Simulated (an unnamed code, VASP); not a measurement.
# Cross-check of Ir between VASP and the unnamed code

Aim: how closely do two programs agree when they are given the same cell, functional and k mesh? Of the first pair: The structure shown is the start of the unnamed-code relaxation below; VASP solves that cell, so the two are compared at the walk's first step.

Method: plane waves, with VASP 6.6.1 beside it; LDA, in the unnamed code.

### Step 1. Set-up

The cell holds 3 atoms: 3 Ir. Its edges and angles: a = 2.715 Å, b = 2.715 Å, c = 31.480 Å, α = 90.0°, β = 90.0°, γ = 90.0°. It derives from Ir. Vacuum lies along c. The height across the vacuum is the one that the program set for its solve, not the one typed.

As a file:

```cif
data_structure
_symmetry_space_group_name_H-M 'P 1'
_symmetry_Int_Tables_number 1
_cell_length_a 2.7153
_cell_length_b 2.7153
_cell_length_c 31.4800
_cell_angle_alpha 90.000
_cell_angle_beta 90.000
_cell_angle_gamma 90.000
_cell_volume 232.10
loop_
_atom_site_label
_atom_site_type_symbol
_atom_site_fract_x
_atom_site_fract_y
_atom_site_fract_z
_atom_site_occupancy
Ir1 Ir 0.00000 0.00000 0.20648 1
Ir2 Ir 0.50000 0.50000 0.26747 1
Ir3 Ir 0.00000 0.00000 0.32846 1
```

### Step 2. The unnamed code: relaxation, LDA

The unnamed code runs on its PAW soft_1 files.

The two programs are compared at the cell with which this relaxation starts, whose forces are those of its first step.

input.yaml reads:

```yaml
crystal:
  lattice:
    - [1.92, 1.92, 0.0]
    - [-1.92, 1.92, 0.0]
    - [0.0, 0.0, 16.84]
  atoms:
    - { symbol: Ir, position: [0.0, 0.0, 0.385986] }
    - { symbol: Ir, position: [0.5, 0.5, 0.5] }
    - { symbol: Ir, position: [0.0, 0.0, 0.614014] }
  periodic: [true, true, false]
kpoints:
  mp_grid: { grid: [8, 8, 1] }
hamiltonian:
  xc: lda
  pseudopotentials: { kind: paw, paw: { folder: soft_1 }, xc_functional: pbe }
scf:
  occupations: { method: gaussian, width: 0.1 }
output:
  forces: true
  stress: true
  eigenvalues: true
relax:
  adjacent_minimum: "off"
  f_tol: 0.05
  max_steps: 80
  cell: { stress_2d_tol: 0.02 }
```

On the command line:

```sh
> dft run input.yaml --threads 4 --pin off --max-ram 16384MiB --backend cpu --events-out ev --progress --plain --runs-dir out
```

Numbers of over 12 decimals in the logs are rounded to 6 here.

Output:

```text
Warning: crystal.periodic: the lattice vector that does not repeat stood 0.000° off the slab's normal, 16.840 Å along it as the deck builds it. The run solves the slab on a vector along the normal, 31.480 Å long, with every atom where it was (on the deck's vector they left 13.00 Å outside them, and the widest stretch free of ions among them is 1.92 Å). A fractional position that the run reports is one of the run's ce [...]
The last accepted step is kept in <dir> (removed where the run ends without a failure and the disk answers)
crystal.periodic: the lattice vector that does not repeat stood 0.000° off the slab's normal, 16.840 Å along it as the deck builds it. The run solves the slab on a vector along the normal, 31.480 Å long, with every atom where it was (on the deck's vector they left 13.00 Å outside them, and the widest stretch free of ions among them is 1.92 Å). A fractional position that the run reports is one of the run's cell, which [...]
Engine: dft, aarch64-unknown-linux-gnu
Pseudopotentials: kind: paw
Pseudopotential: Ir, paw, valence charge 17, recommended cutoff 420 eV (normal), soft_1/Ir.paw
Functional definition: SPW92
  exchange = slater_x
  correlation = pw_c
Crystal: 3 atoms, lattice volume = 232.096 Å³
Basis set: ecut = 420 eV, 4597 PW (Γ)
Bands: 31, of which v1, the nominal top of the filled ones, is band 26 counted from 1 (25 counted from 0)
Symmetry: 16 space group operations
Space group: P4/mmm (ITA 123), of the structure as read, at distance tolerance 6.1e-5 Å
k-points: 15 of 64
Non-local potential: Ir, projectors of the file, l = 0: 3, l = 1: 2, l = 2: 2, l = 3: 1
PAW form: soft (Blöchl's): semilocal exchange-correlation on the pseudo side does not see the compensation charge
PAW frozen core: Ir, regenerated for the run's functional, and the local potential with it (the file was generated under x = pbe(κ = 0.804, μ = 0.219515), c = pbe(β = 0.066725))
PAW one-centre angular grid: Ir, 590 points (default); XC on 64 Gauss nodes
Initial density: superposition of atomic densities (neutral atoms: chi_scale 0, normalization atom)
Initial wavefunctions: pseudopotential atomic-orbital guess
Functional: x = slater, c = lda
SCF iter   1: F=—  HF=-34990.738113 eV  |F-HF|=—  |Δ(HF+E_count)|=         —  Δρ=2.03e-2  dr2=1.72e0  ethr=3.10e-3  ⟨swp⟩=16.1  Hψ=3830  notcnv=0
preconditioner: auto → LDOS  [metal: Δε(μ)=0.027 eV  Ē_g=6.059 eV  σ=0.100 eV  W_gap=0.15  n_scr=20 (ndim 8)  ℏωp=12.7 eV  f_vac=0.745  D(μ)=4.83/eV (n_scr^D=18)  β→1.0]
SCF iter   2: F=—  HF=-34990.830507 eV  |F-HF|=—  |Δ(HF+E_count)|=   9.24e-2  Δρ=2.24e-2  dr2=2.12e0  ethr=3.10e-3  ⟨swp⟩=4.1  Hψ=1351  notcnv=0  defer=9
SCF iter   3: F=—  HF=-34990.267033 eV  |F-HF|=—  |Δ(HF+E_count)|=   5.63e-1  Δρ=4.06e-3  dr2=2.96e-2  ethr=3.10e-3  ⟨swp⟩=3.0  Hψ=1034  notcnv=0  defer=10
SCF iter   4: F=—  HF=-34990.280245 eV  |F-HF|=—  |Δ(HF+E_count)|=   1.32e-2  Δρ=2.74e-3  dr2=1.46e-2  ethr=5.81e-5  ⟨swp⟩=3.5  Hψ=1250  notcnv=0  defer=12
[...]
Crystal: 3 atoms, lattice volume = 218.020 Å³
iter 1 solved again at ethr=6.99e-8 eV; its pass at ethr=3.10e-3 eV (dr2=3.57e-5 eV) is discarded
SCF iter   1: F=—  HF=-34990.619017 eV  |F-HF|=—  |Δ(HF+E_count)|=         —  Δρ=1.04e-4  dr2=2.89e-5  ethr=6.99e-8  ⟨swp⟩=5.3  Hψ=3375  notcnv=0
preconditioner: auto → LDOS  [insulator: Δε(μ)=0.157 eV  Ē_g=6.539 eV  σ=0.100 eV  W_gap=0.54  n_scr=20 (ndim 8)  ℏωp=13.1 eV  f_vac=0.751  D(μ)=4.14/eV (n_scr^D=18)  ε∞_Penn≈5.0  β→1.0]
SCF iter   2: F=—  HF=-34990.619020 eV  |F-HF|=—  |Δ(HF+E_count)|=   2.71e-6  Δρ=7.05e-5  dr2=2.28e-5  ethr=5.68e-8  ⟨swp⟩=3.2  Hψ=1003  notcnv=0
SCF iter   3: F=—  HF=-34990.619009 eV  |F-HF|=—  |Δ(HF+E_count)|=   1.05e-5  Δρ=1.52e-5  dr2=6.74e-7  ethr=4.48e-8  ⟨swp⟩=3.0  Hψ=905  notcnv=0
SCF iter   4: F=—  HF=-34990.618995 eV  |F-HF|=—  |Δ(HF+E_count)|=   1.44e-5  Δρ=5.65e-6  dr2=5.29e-8  ethr=1.32e-9  ⟨swp⟩=3.5  Hψ=1060  notcnv=0
SCF iter   5: F=-34990.618995 eV  HF=-34990.618995 eV  |F-HF|=9.53e-9  |Δ(HF+E_count)|=   4.04e-8  Δρ=1.71e-6  dr2=9.73e-9  ethr=2.56e-11  ⟨swp⟩=13.5  Hψ=3125  notcnv=0
SCF 5 converged in 5 iterations: F = -34990.618995 eV  dr2 = 9.73e-9
relax step   5: F+E_penalty+E_count = -34990.61899479 eV  Δ(F+E_penalty+E_count) = -1.647e-4 eV  max|allowed force component| = 1.125e-2 eV/Å  Δτ_max = 0.0027 Å  P = -0.031 N/m  Ω = 218.020 Å³  energy of the carried Pulay correction = +8.515e-4 eV  fix = [c, alpha, beta]  reactions: c +0.000 N/m  (5 SCF iters, dr2 threshold 1.30e-8 eV, accepted)
[...]
relax step   6: F+E_penalty+E_count = -34990.61901685 eV  Δ(F+E_penalty+E_count) = -2.206e-5 eV  max|allowed force component| = 3.449e-5 eV/Å  Δτ_max = 0.0012 Å  P = -0.001 N/m  Ω = 217.928 Å³  energy of the carried Pulay correction = +8.573e-4 eV  fix = [c, alpha, beta]  reactions: c +0.000 N/m  (7 SCF iters, dr2 threshold 1.24e-9 eV, accepted)
[...]
relax step   7: F+E_penalty+E_count = -34990.61798480 eV  Δ(F+E_penalty+E_count) = +1.032e-3 eV  max|allowed force component| = 3.460e-4 eV/Å  Δτ_max = 0.0000 Å  P = +0.009 N/m  Ω = 217.928 Å³  fix = [c, alpha, beta]  reactions: c +0.000 N/m  stress off target by 8.61e-3 N/m on what of the cell is left free  SCF on the basis re-selected at this cell (its energy is not comparable with the rows above)  (8 SCF iters)
basis re-selected at this cell: Δ(F+E_penalty+E_count) = +1.032e-3 eV, ΔP = +0.009 N/m vs the last step (what re-selecting the basis moved, of the pressure what is left beyond the Pulay correction that the steps carried, after the strain that the cell walked since its last selection, with what the two solves' SCF thresholds leave and, on support functions, any second-order correction that the steps lacked; it is no measure of the basis error at this ecutwfc). The dense FFT grid was sized anew with the basis: this SCF ran on 18×18×216 points, the steps before it on 20×20×216, so part of this shift can come from that change (see relax.cell in the input reference). [rest of the remark cut]
SCF converged after 8 iterations
Free energy (F): -34990.617985 eV
Harris-Foulkes:  -34990.617985 eV  (|F-HF|=1.46e-10)
Internal energy: -34990.597389 eV  (E = F + TS)
E sigma→0 (E₀):  -34990.607687 eV
Entropy (-TS):   -0.020595 eV (-6.865 meV/atom)
Fermi energy:    -5.807131 eV
--- Per-component energies (eV) ---
  E_band       = -1846.568241
  E_kinetic    = 1624.164941
  E_local      = -208915.329877  (includes V_loc(G=0)·N_el)
  E_nonlocal   = 592.987757
  E_hartree    = 103240.498849
  E_xc         = -686.045616
  E_vxc        = -768.213251  (∫ρ·V_xc dr)
  E_paw        = -26983.425210  (= ΣΔE_a)
  E_vpaw       = -861.176641  (= ΣTr[D̂ρ^β])
  E_aug_tail   = 0.001003  (compensation charges beyond the density's cutoff)
  E_ewald      = 96135.315714
  E_core_change = 1.235049  (= ΣΔE_core)
  E_smearing   = -0.020595  (= −TS)
  E_closure    = 0.000000  (closes the sum)
  Σ components = -34990.617985   (vs F -34990.617985, Δ=0.00e0)
--- Forces (eV/Å), atoms counted from 1 ---
  atom   1  Ir     0.00000000     0.00000000    -0.00034603
  atom   2  Ir     0.00000000     0.00000000     0.00000000
  atom   3  Ir     0.00000000     0.00000000     0.00034603
  max |Σ_I F_I| component: 7.28e-23 eV/Å
--- 2D stress c σ (N/m, compression-positive) ---
        0.008610       0.000000       0.000000
        0.000000       0.008610       0.000000
        0.000000       0.000000       0.000000
  P = ½ c Tr σ = 0.0086 N/m
--- Band table (eV; the first three rows and the last of 15) ---
  k-point 0: bands = [... 22 lower, -6.7010, -6.7010, -6.5932, -6.4628, -5.1250, -4.5923, -4.5923, -4.5619, ... 1 higher]
  k-point 1: bands = [... 22 lower, -7.4467, -7.3860, -6.3621, -6.1231, -5.7062, -5.1688, -4.9163, -4.3848, ... 1 higher]
  k-point 2: bands = [... 22 lower, -8.4148, -6.8377, -6.6149, -6.5478, -6.3750, -5.1056, -4.4820, -3.7175, ... 1 higher]
  k-point 14: bands = [... 22 lower, -5.7584, -5.2239, -3.9986, -3.2140, -3.2103, -1.6093, -1.6093, 2.8382, ... 1 higher]
--- Relaxed structure (6 steps of the walk, 5 accepted, 1 SCFs on fresh bases) ---
  F+E_penalty+E_count = -34990.61798480 eV   max|allowed force component| = 3.460e-4 eV/Å   (the final SCF, on the basis selected at the relaxed cell)
  cell:  # Å, volume = 217.9277 Å³
    - [1.860475, 1.860475, 0.0]
    - [-1.860475, 1.860475, 0.0]
    - [0.0, 0.0, 31.47998304]
  atoms:
    - { symbol: Ir, position: [0, 0, 0.208080] }
    - { symbol: Ir, position: [0.5, 0.5, 0.267472] }
    - { symbol: Ir, position: [0, 0, 0.326863] }
```

The job ended after 16 s (4 threads of Arm Neoverse V1, shared host; peak memory 0.5 GiB).

### Step 3. VASP: single point, LDA, start cell, pair 1

The same cell, functional (in two slightly different forms), mesh and smearing now go to VASP, with its own data sets.

Lines of VASP's logs that name or quote its potential files are left out.

INCAR reads:

```
SYSTEM = Ir
PREC = Accurate
ENCUT = 400
EDIFF = 1E-06
NELM = 120
ISMEAR = 0
SIGMA = 0.1
LREAL = .FALSE.
ALGO = Normal
GGA = CA
NBANDS = 19
LASPH = .TRUE.
LORBIT = 11
LWAVE = .FALSE.
LCHARG = .FALSE.
ISIF = 2
LDIPOL = .TRUE.
IDIPOL = 3
DIPOL = 0.5 0.5 0.267
LVHAR = .TRUE.
GGA_COMPAT = .FALSE.
NELMDL = -8
KPAR = 2
```

POSCAR reads:

```
Ir
1.0
    1.9200000000      1.9200000000      0.0000000000
   -1.9200000000      1.9200000000      0.0000000000
    0.0000000000      0.0000000000     31.4799830000
Ir
3
Direct
    0.0000000000      0.0000000000      0.2064805435
    0.5000000000      0.5000000000      0.2674715549
    0.0000000000      0.0000000000      0.3284625662
```

KPOINTS reads:

```
Automatic mesh
0
Gamma
8 8 1
0 0 0
```

The projector-augmented-wave data sets are Ir (LDA family, release 64).

On the command line:

```sh
> mpirun -np 2 vasp_std
```

Output:

```text
[banner, memory and clock lines left out]
running    2 mpi-ranks, on    1 nodes
 distrk:  each k-point on    1 cores,    2 groups
 distr:  one band on    1 cores,    1 groups

 POSCAR found type information on POSCAR Ir
 POSCAR found :  1 types and       3 ions
 LDA part: xc-table for (Slater(with rela. corr.)+CA(PZ))
 , standard interpolation
 POSCAR, INCAR and KPOINTS ok, starting setup
 FFT: planning ... GRIDC
 FFT: planning ... GRID_SOFT
 FFT: planning ... GRID
 WAVECAR not read
 entering main loop
       N       E                     dE             d eps       ncg     rms          rms(c)
DAV:   1     0.204019482968E+03    0.20402E+03   -0.83915E+03   570   0.877E+02
DAV:   2    -0.868287173931E+01   -0.21270E+03   -0.19491E+03   693   0.296E+02
DAV:   3    -0.284588635568E+02   -0.19776E+02   -0.18355E+02   744   0.825E+01
DAV:   4    -0.294012150074E+02   -0.94235E+00   -0.85109E+00   708   0.202E+01
DAV:   5    -0.294453946042E+02   -0.44180E-01   -0.42747E-01   775   0.326E+00
DAV:   6    -0.294466994352E+02   -0.13048E-02   -0.13027E-02   796   0.483E-01
DAV:   7    -0.294467220567E+02   -0.22622E-04   -0.22621E-04   769   0.560E-02
DAV:   8    -0.294467230282E+02   -0.97142E-06   -0.97111E-06   711   0.909E-03    0.213E+01
DAV:   9    -0.279650146060E+02    0.14817E+01   -0.43092E+00   698   0.221E+01    0.960E+00
DAV:  10    -0.296147331673E+02   -0.16497E+01   -0.12778E+01   823   0.360E+01    0.105E+01
DAV:  11    -0.276811817682E+02    0.19336E+01   -0.95587E+00   823   0.283E+01    0.161E+00
DAV:  12    -0.276606332998E+02    0.20548E-01   -0.18204E-01   639   0.404E+00    0.358E-01
DAV:  13    -0.276588014426E+02    0.18319E-02   -0.18831E-02   867   0.120E+00    0.170E-01
DAV:  14    -0.276586434059E+02    0.15804E-03   -0.10168E-03   685   0.393E-01    0.757E-02
DAV:  15    -0.276585753992E+02    0.68007E-04   -0.19166E-04   896   0.131E-01    0.222E-02
DAV:  16    -0.276585726736E+02    0.27256E-05   -0.21358E-05   628   0.551E-02    0.882E-03
DAV:  17    -0.276585752894E+02   -0.26159E-05   -0.26107E-06   449   0.157E-02    0.229E-03
DAV:  18    -0.276585790192E+02   -0.37298E-05   -0.14236E-06   447   0.683E-03    0.184E-03
DAV:  19    -0.276585818999E+02   -0.28807E-05   -0.26465E-07   373   0.457E-03    0.966E-04
DAV:  20    -0.276585860986E+02   -0.41987E-05   -0.10189E-06   398   0.438E-03    0.885E-04
DAV:  21    -0.276585870750E+02   -0.97636E-06   -0.76934E-08   348   0.173E-03
   1 F= -.27658587E+02 E0= -.27646333E+02  d E =-.245076E-01
```

From OUTCAR (step 3):

```text
ion  position               nearest neighbor table
   1  0.000  0.000  0.206-   2 2.72   2 2.72   2 2.72   2 2.72
   2  0.500  0.500  0.267-   3 2.72   3 2.72   3 2.72   3 2.72   1 2.72   1 2.72   1 2.72   1 2.72

  LATTYP: Found a simple tetragonal cell.
 ALAT       =     2.7152900398
 C/A-ratio  =    11.5935986724

 Subroutine GETGRP returns: Found 16 space group operations
 (whereof  8 operations were pure point group operations)

The static configuration has the point symmetry C_4v.
 The point group associated with its full space group is D_4h.

 Found     15 irreducible k-points:

   k-points           NKPTS =     15   k-points in BZ     NKDIM =     15   number of bands    NBANDS=     19

   dimension x,y,z NGX =    18 NGY =   18 NGZ =  210
   dimension x,y,z NGXF=    36 NGYF=   36 NGZF=  420

   ENCUT  =  400.0 eV  29.40 Ry    5.42 a.u.   4.43  4.43 51.34*2*pi/ulx,y,z

   NELECT =      27.0000    total number of electrons

 k-points in reciprocal lattice and weights: Automatic mesh
   0.00000000  0.00000000  0.00000000       0.016
   0.12500000  0.00000000  0.00000000       0.062
   0.25000000  0.00000000  0.00000000       0.062
   0.37500000  0.00000000  0.00000000       0.062
   0.50000000  0.00000000  0.00000000       0.031
   0.12500000  0.12500000  0.00000000       0.062
   0.25000000  0.12500000  0.00000000       0.125
   0.37500000  0.12500000  0.00000000       0.125
   0.50000000  0.12500000  0.00000000       0.062
[...]
0.50000000  0.37500000  0.00000000       0.062
   0.50000000  0.50000000  0.00000000       0.016

 dipolmoment           0.000000      0.000000     -0.000005 electrons x Angstroem

 average (electrostatic) potential at core
       1 -61.3616       2 -62.0920       3 -61.3616

 E-fermi :  -2.9183

 k-point     1 :       0.0000    0.0000    0.0000
  band No.  band energies     occupation
    ...
     10      -4.4237      2.00000
     11      -3.7112      2.00000
     12      -3.7112      2.00000
     13      -3.5611      2.00000
     14      -3.4414      2.00000
     15      -2.3775      0.00000
     16      -1.9061      0.00000
     17      -1.9061      0.00000
     18      -1.8944      0.00000
     19      -1.2953      0.00000

 k-point     2 :       0.1250    0.0000    0.0000
  band No.  band energies     occupation
    ...
     10      -4.8751      2.00000
     11      -4.3835      2.00000
     12      -4.2605      2.00000
     13      -3.3183      2.00000
     14      -3.2285      1.99999
     15      -2.8633      0.43688
     16      -2.2246      0.00000
     17      -2.1867      0.00000
     18      -1.7336      0.00000
     19       0.4136      0.00000

 k-point     3 :       0.2500    0.0000    0.0000
  band No.  band energies     occupation
    ...
     11      -5.2212      2.00000
     12      -3.7992      2.00000
     13      -3.5733      2.00000
     14      -3.5651      2.00000
     15      -3.4278      2.00000
     16      -2.3411      0.00000
     17      -1.8116      0.00000
     18      -0.8832      0.00000
     19       2.2439      0.00000

  Total       -7.3881199     -7.3881199     -5.3041528      0.0000000     -0.0000000     -0.0000000
  in kB      -51.0008690    -51.0008690    -36.6150531      0.0000000     -0.0000000     -0.0000000
  external PRESSURE =     -46.2055970 kB  Pullay stress =       0.0000000 kB

  energy-cutoff  :      400.00
  volume of cell :      232.10
      direct lattice vectors                 reciprocal lattice vectors
     1.920000000  1.920000000  0.000000000     0.260416667  0.260416667  0.000000000
    -1.920000000  1.920000000  0.000000000    -0.260416667  0.260416667  0.000000000
     0.000000000  0.000000000 31.479983000     0.000000000  0.000000000  0.031766218

 POSITION                                       TOTAL-FORCE (eV/Angst)
 -----------------------------------------------------------------------------------
      0.00000      0.00000      6.50000         0.000000     -0.000000      1.381243
      0.00000      1.92000      8.42000        -0.000000      0.000000     -0.000000
      0.00000      0.00000     10.34000         0.000000     -0.000000     -1.381243
 -----------------------------------------------------------------------------------
    total drift:                               -0.000000      0.000000     -0.000096

  FREE ENERGIE OF THE ION-ELECTRON SYSTEM (eV)
  ---------------------------------------------------
  free  energy   TOTEN  =       -27.6585870750 eV

  energy  without entropy=      -27.6340794412  energy(sigma->0) =      -27.64633326

 vacuum level on the upper side and lower side of the slab         2.927         2.927

 total charge
# of ion       s       p       d       tot
------------------------------------------
    1        0.648   0.493   6.937   8.077
    2        0.661   0.707   6.958   8.326
    3        0.648   0.493   6.937   8.077
--------------------------------------------------
tot          1.957   1.693  20.831  24.481

[... 3 further parts left out ...]
```

This run has no spin polarisation. Its electron count is odd, so without a moment it is a metal by construction.

### Step 4. Comparison

Known differences besides the potentials themselves: the two LDA forms differ slightly; the unnamed code cuts the interaction across the vacuum, VASP repeats the sheet with a dipole correction (LDIPOL); the data sets hold 51 valence electrons in the unnamed code (on its PAW soft_1 files) and 27 in VASP; the cutoff is 420 eV in the unnamed code and 400 eV in VASP; VASP's log shows a relativistic correction to its local exchange, the unnamed code's none. Total energies have different zeros and are not compared.

Forces (eV/Å; atoms numbered as in POSCAR):

```csv
atom,"unnamed code x, y, z","VASP x, y, z"
Ir1,"0.000, 0.000, 1.499","0.000, 0.000, 1.381"
Ir2,"0.000, 0.000, 0.000","0.000, 0.000, 0.000"
Ir3,"0.000, 0.000, -1.499","0.000, 0.000, -1.381"
```

The forces differ by 55 meV/Å r.m.s., which is 8.5 % of the r.m.s. force of 0.651 eV/Å (both taken over all components). Where the cell holds vacuum, a pressure given here is an average over it and none of the material.

### Step 5. The unnamed code: relaxation, LDA

This run makes the geometry at which the two programs are then compared.

The structure compared here is the end of the unnamed-code relaxation.

This is the run of step 2 again, met here at its other cell.

(Part 1 of 2 ends here.)

[Lines on the potential files, build, host, timing and source positions are cut from VASP's logs without a mark.]

[Logs are printed without paths, hosts, clocks, repeated set-up lines and the standing remarks that a program may print on its own settings, such as how far it seeks lower states.]

[Hosts, paths, dates, database ids (printed as entryN), source tags and the programs' standing remarks are cut or masked in the printed files.]

[VASP runs that did not converge can be left out without a line of their own.]
